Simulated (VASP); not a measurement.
Runs of VASP 6.6.1 on MgO. The structure is that of space group Fm-3m (No. 225), or close to it. The cells are those of the table. 

```tsv
task	potentials or basis	cell	cutoff (eV)	gap on the mesh (eV)	pressure (GPa)
single point	VASP PAW LDA potentials, release 64 (Mg, O)	a = 2.869 Å, angles 60.0°, 2 atoms	520	5.83	13.3
single point	VASP PAW LDA potentials, release 64 (Mg_sv, O)	a = 2.919 Å, angles 60.0°, 2 atoms	600	(c)	4.5
single point	VASP PAW LDA potentials, release 64 (Mg_sv, O)	a = 2.869 Å, angles 60.0°, 2 atoms	600	5.85	15.7
single point	VASP PAW LDA potentials, release 64 (Mg, O)	a = 2.936 Å, angles 60.0°, 2 atoms	520	5.09	-0.7
relaxation of cell and atoms	VASP PAW LDA potentials, release 64 (Mg, O)	relaxed to 2 GPa from a = 2.941 Å, angles 60.0°, 2 atoms	600	5.27	2.0
relaxation of cell and atoms	VASP PAW LDA potentials, release 64 (Mg, O)	relaxed to 1 GPa from a = 2.941 Å, angles 60.0°, 2 atoms	600	5.21	1.0
single point	VASP PAW LDA potentials, release 64 (Mg, O)	a = 2.904 Å, angles 60.0°, 2 atoms	520	5.43	(b)
relaxation of cell and atoms	VASP PAW LDA potentials, release 64 (Mg, O)	relaxed to 15 GPa from a = 2.941 Å, angles 60.0°, 2 atoms	600	5.94	15.0
single point	VASP PAW LDA potentials, release 64 (Mg, O)	a = 2.930 Å, angles 60.0°, 2 atoms	520	5.15	(d)
single point	VASP PAW LDA potentials, release 64 (Mg, O)	a = 2.890 Å, angles 60.0°, 2 atoms	520	5.59	8.3
relaxation of cell and atoms	VASP PAW LDA potentials, release 64 (Mg, O)	relaxed to 10 GPa from a = 2.941 Å, angles 60.0°, 2 atoms	600	5.69	10.0
single point	VASP PAW LDA potentials, release 64 (Mg_sv, O)	a = 2.930 Å, angles 60.0°, 2 atoms	600	(a)	2.4
```

Alike in all rows: level LDA; no spin polarisation; k mesh 10 × 10 × 10; smearing gaussian 0.01 eV.

Problem. Estimate the missing entries.

Solution. (a) 5.17; (b) 5.3; (c) 5.29; (d) 0.3.

Caveats: the cell is relaxed towards a set pressure, so the run minimises the enthalpy, not the energy (at least some runs); the cutoff is under 1.25 times the usual one of these potentials, so pressure, stress and relaxed cells hold a basis-set (Pulay) error (at least some runs).

The runs don't all hold the same shells in valence.

Wall times with 2 atoms in the input: LDA single point (8 runs), 4.4 to 14 s each; LDA cell relaxation (4 runs), 7.5 to 12 s each. They ran on one MPI rank of various AMD EPYC and Intel Xeon processors. Launch command: `mpirun -np 1 vasp_std > vasp.out`. The times give a sense of scale, and aren't a controlled comparison. The hosts were shared with other jobs, which can slow a run.

A second look at the settings:

There is a fault in the input of some of the VASP runs behind these results. With these potentials the plane-wave cutoff is too low for an accurate stress. An incomplete basis shows most in the stress, where it acts as a false pressure (Pulay stress), and so also in a relaxed cell. The usual choice for stresses is about 1.3 times the largest ENMAX.

The runs in the next table were repeated with the change shown and all else as before. No other runs are compared here.

| run | change | quantity | first run | second run |
| --- | --- | --- | --- | --- |
| MgO, LDA, 10×10×10 mesh, Mg_sv, input cell of 8.35 Å³ per atom | ENCUT 600 → 650 | pressure (GPa) | 15.68 | 15.25 |
| MgO, LDA, 10×10×10 mesh, Mg_sv, input cell of 8.80 Å³ per atom | ENCUT 600 → 650 | pressure (GPa) | 4.48 | 4.07 |
| MgO, LDA, 10×10×10 mesh, Mg_sv, input cell of 8.89 Å³ per atom | ENCUT 600 → 650 | pressure (GPa) | 2.44 | 2.04 |

As far as this setting goes, the second runs' values are the better ones. The other settings and the input cells are as before, and weren't tested. What the text above works out from the first values needs another look.

All runs used VASP 6.6.1, the later ones in a build with local bug fixes that don't change this comparison. The second runs took 4.2 s to 12 s each on one core of an Intel Xeon, on a shared host.
